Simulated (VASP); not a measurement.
Set up this calculation in VASP 6.6.1, as the native input.

- Task: relaxation of cell and atoms
- Functional: PBEsol
- Potentials or basis: VASP PAW PBE potentials, release 64 (Ta_pv, N)
- Cutoff: 600 eV
- k mesh: 9 × 9 × 13
- Occupations: fermi-dirac, width 1 eV
- Spin: no spin polarisation
- Dipole correction: no
- Further INCAR settings: ALGO = Normal; EDIFF = 1e-06; IBRION = 2; EDIFFG = -0.005; NSW = 80; ISIF = 3

The structure of TaN (TaN (P-62m)) lies in POSCAR:

```
TaN
1.0
    5.2084955000      0.0000000000      0.0000000000
   -2.6042477000      4.5106894000      0.0000000000
    0.0000000000      0.0000000000      2.9147478000
Ta N
3 3
Direct
    0.0000000000      0.0000000000      0.0000000000
    0.3333333300      0.6666666700      0.5000000000
    0.6666666700      0.3333333300      0.5000000000
    0.3923921700      0.0000000000      0.0000000000
    0.6076078300      0.6076078300      0.0000000000
    0.0000000000      0.3923921700      0.0000000000
```

The input as run:

INCAR

```
SYSTEM = TaN
PREC = Accurate
ENCUT = 600
EDIFF = 1E-6
ISMEAR = -1
SIGMA = 1.0
LREAL = .FALSE.
LASPH = .TRUE.
NELM = 100
ALGO = Normal
ISIF = 3
LWAVE = .FALSE.
LCHARG = .FALSE.
GGA = PS
IBRION = 2
NSW = 80
EDIFFG = -0.005
```

KPOINTS

```
regular mesh
0
G
  9 9 13
  0 0 0
```

Potentials or basis: VASP PAW PBE potentials, release 64 (Ta_pv, N).

Command:

```sh
$ cat potpaw_PBE.64/Ta_pv/POTCAR potpaw_PBE.64/N/POTCAR > POTCAR
$ mpirun -np 1 vasp_std > vasp.out
```

Results of the run:

The relaxed volume is 11.58 Å³/atom. The relaxed cell is a = 5.230 Å, b = 5.230 Å, c = 2.934 Å, α = 90.00°, β = 90.00°, γ = 120.00°. The space group after relaxing (to 0.05 Å) is P-62m (No. 189). The energy gained by relaxing is 2.8 meV/atom, the ionic steps are 9 and the pressure after relaxing is 0.0 GPa. The band gap on the k mesh is zero (band 24 reaches 9.78 eV, above the bottom of band 25 at 6.81 eV).

Caveat: the PAW data sets were made with another functional, which shifts forces and pressure a little; spin-orbit coupling is left out, which moves the levels of the heavy elements.

It took 16 min on 1 thread of AMD EPYC 7R43 64-Core Processor (Zen 3) (shared host), peak memory 0.29 GiB.

Follow-up:

The output of the VASP run above holds a warning:

```
Your highest band is occupied at some k-points! Unless you are
performing a calculation for an insulator or semiconductor, without
unoccupied bands, you have included TOO FEW BANDS!! Please increase
the parameter NBANDS in file INCAR to ensure that the highest band
is unoccupied at all k-points. It is always recommended to include
a few unoccupied bands to accelerate the convergence of
molecular-dynamics runs (even for insulators or semiconductors),
since the presence of unoccupied bands improves wavefunction
prediction and helps to suppress 'band-crossings'.
```

With 28 bands the highest one wasn't always empty. A run without an empty band can't tell whether further states should be occupied, and if they should, its results are off.

So the calculation was run again with this line in the INCAR, all else as before:

```
NBANDS = 40
```

The warning no longer appears.

|  | first run | second run |
| --- | --- | --- |
| energy per atom, σ → 0 (eV) | -11.8194 | -11.7553 |
| relaxed volume per atom (Å³) | 11.58 | 11.70 |
| relaxed length of the first cell vector (Å) | 5.230 | 5.248 |
| relaxed length of the third cell vector (Å) | 2.934 | 2.944 |

With the change the energy per atom rises by 0.0641 eV and the relaxed volume per atom grows by 0.12 Å³ (1.0 %). A relaxation stops anywhere within its force threshold, so in a soft cell part of that change may come from there. As far as this setting goes, the second run's values are the better ones. The other settings and the input cell are as before, and weren't tested.

Both runs used VASP 6.6.1, the later one in a build with local bug fixes that don't change this comparison. The second took 6.2 min on one core of an Intel Xeon 6975P-C, on a shared host.
